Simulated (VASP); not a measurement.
The system is V.

```
V
1.0
    -1.47500    1.47500    1.47500
     1.47500   -1.47500    1.47500
     1.47500    1.47500   -1.47500
V
1
Direct
  0.00000 0.00000 0.00000
```

| Quantity | Value |
| --- | --- |
| Program | VASP 6.6.1 |
| Task | relaxation of cell and atoms |
| Functional | PBE |
| Potentials or basis | VASP PAW PBE potentials, recommended |
| Cutoff | 230 eV |
| k mesh | 20 × 20 × 20 |
| Occupations | methfessel-paxton, width 0.1 eV |
| Spin | no spin polarisation |

At the start: pressure -51.3 GPa; volume 12.84 Å³/atom.

**Question.** Where does the relaxation end?

**Answer.** After 15 steps the energy has fallen by 187.0 meV/atom and the volume is 11.68 Å³/atom (-9.0 %); space group Im-3m (No. 229).

The path:
```
step  energy change (eV)  largest force (eV/Å)  pressure (GPa)  volume (Å³)
   1              0.0000                0.0000          -51.26        12.84
   2              5.1190                0.0000          464.78         6.62
   3             -0.1855                0.0000           -4.56        11.78
   4             -0.1870                0.0000            0.26        11.67
   5             -0.1869                0.0000           -0.77        11.70
   6             -0.1869                0.0000           -0.71        11.69
   7             -0.1869                0.0000           -0.57        11.69
   8             -0.1869                0.0000           -0.57        11.69
   9             -0.1869                0.0000           -0.57        11.69
  10             -0.1869                0.0000           -0.56        11.69
  11             -0.1870                0.0000           -0.54        11.69
  12             -0.1870                0.0000           -0.50        11.69
  13             -0.1870                0.0000           -0.42        11.69
  14             -0.1870                0.0000           -0.29        11.68
  15             -0.1870                0.0000            0.00        11.68
```

Final structure:
```cif
data_structure
_symmetry_space_group_name_H-M 'P 1'
_symmetry_Int_Tables_number 1
_cell_length_a 2.4755
_cell_length_b 2.4755
_cell_length_c 2.4755
_cell_angle_alpha 109.471
_cell_angle_beta 109.471
_cell_angle_gamma 109.471
_cell_volume 11.68
loop_
_atom_site_label
_atom_site_type_symbol
_atom_site_fract_x
_atom_site_fract_y
_atom_site_fract_z
_atom_site_occupancy
V1 V 0.00000 0.00000 0.00000 1
```

Time and hardware: the PBE cell relaxation behind this needed 24 s (wall time) on one MPI rank of Intel Xeon 6975P-C (Granite Rapids). Launch command: `mpirun -np 1 vasp_std > vasp.out`. The host was shared with other jobs, which can slow a run.

Refining the calculation:

There is a fault in the input of the VASP run above. ENCUT = 230 eV lies below the default cutoff (ENMAX) of the V_sv potential. An incomplete basis shows most in the stress, where it acts as a false pressure (Pulay stress), and so also in a relaxed cell. The usual choice for stresses is about 1.3 times the largest ENMAX.

So the calculation was run again with this line in the INCAR, and nothing else changed:

```
ENCUT = 350
```

|  | first run | second run |
| --- | --- | --- |
| relaxed volume per atom (Å³) | 11.68 | 13.43 |
| relaxed length of the first cell vector (Å) | 2.476 | 2.593 |

With the change the relaxed volume per atom grows by 1.75 Å³ (15 %). As far as this setting goes, the second run's values are the better ones. The other settings and the input cell are as before, and weren't tested.

Both runs used VASP 6.6.1, the later one in a build with local bug fixes that don't change this comparison. The second took 29 s on one core of an Intel Xeon 6975P-C, on a shared host.
